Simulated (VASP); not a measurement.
Wanted: the native input for a VASP 6.6.1 run.

| Quantity | Value |
| --- | --- |
| Task | relaxation of cell and atoms |
| Functional | PBE |
| Potentials or basis | VASP PAW PBE potentials, release 64 (Al, B, P) |
| Cutoff | 600 eV |
| k mesh | 12 × 12 × 4 |
| Occupations | gaussian, width 0.1 eV |
| Spin | no spin polarisation |
| Dipole correction | no |
| Further INCAR settings | ALGO = Normal; EDIFF = 1e-06; IBRION = 2; EDIFFG = -0.01; NSW = 100; ISIF = 3 |

The structure of Al2BP3 lies in POSCAR:

```
Al2BP3
1.0
    3.0131248833      0.0000000000      0.0000000000
    0.0000000000      3.0131248833      0.0000000000
    0.0000000000      0.0000000000      8.7828453742
Al B P
2 1 3
Direct
    0.0000000000      0.0000000000      0.3176250105
    0.0000000000      0.0000000000      0.6823749895
    0.0000000000      0.0000000000      0.0000000000
    0.5000000000      0.5000000000      0.1282382924
    0.5000000000      0.5000000000      0.5000000000
    0.5000000000      0.5000000000      0.8717617076
```

One way to write it, as run:

INCAR

```
  ALGO = Normal
  EDIFF = 1E-6
  EDIFFG = -0.01
  ENCUT = 600
  GGA = PE
  IBRION = 2
  ISIF = 3
  ISMEAR = 0
  LASPH = True
  LCHARG = False
  LREAL = False
  LWAVE = False
  NELM = 80
  NSW = 100
  PREC = Accurate
  SIGMA = 0.1
```

KPOINTS

```
k-points
0
Gamma
  12 12 4
```

Potentials or basis: VASP PAW PBE potentials, release 64 (Al, B, P).

Run with:

```console
$ cat potpaw_PBE.64/Al/POTCAR potpaw_PBE.64/B/POTCAR potpaw_PBE.64/P/POTCAR > POTCAR
$ mpirun -np 1 vasp_std > vasp.out
```

Results of the run:

```
Relaxed volume                         : 13.33 Å³/atom
Relaxed cell                           : a = 2.969 Å, b = 2.969 Å, c = 9.071 Å, α = 90.00°, β = 90.00°, γ = 90.00°
Space group after relaxing (to 0.05 Å) : P4/mmm (No. 123)
Energy gained by relaxing              : 4.1 meV/atom
Ionic steps                            : 25
Pressure after relaxing                : 0.0 GPa
Largest force after relaxing           : 0.009 eV/Å
```

It took 7.5 min on 1 thread of Intel(R) Xeon(R) Platinum 8559C (Emerald Rapids), with other jobs on the host, peak memory 0.29 GiB.

Refining the calculation:

The output of the VASP run above holds a warning:

```
Your highest band is occupied at some k-points! Unless you are
performing a calculation for an insulator or semiconductor, without
unoccupied bands, you have included TOO FEW BANDS!! Please increase
the parameter NBANDS in file INCAR to ensure that the highest band
is unoccupied at all k-points. It is always recommended to include
a few unoccupied bands to accelerate the convergence of
molecular-dynamics runs (even for insulators or semiconductors),
since the presence of unoccupied bands improves wavefunction
prediction and helps to suppress 'band-crossings'.
```

With 16 bands the highest one wasn't always empty. A run without an empty band can't tell whether further states should be occupied, and if they should, its results are off.

The run was repeated with this line in the INCAR, all else as before:

```
NBANDS = 23
```

The warning no longer appears.

|  | first run | second run |
| --- | --- | --- |
| relaxed volume per atom (Å³) | 13.33 | 13.33 |
| relaxed length of the first cell vector (Å) | 2.969 | 2.969 |
| relaxed length of the third cell vector (Å) | 9.071 | 9.071 |

Here the values hardly move, which could only be known by checking.

Both runs used VASP 6.6.1, the later one in a build with local bug fixes. The second took 21 min on one core of an Intel Xeon Platinum 8375C, on a shared host.
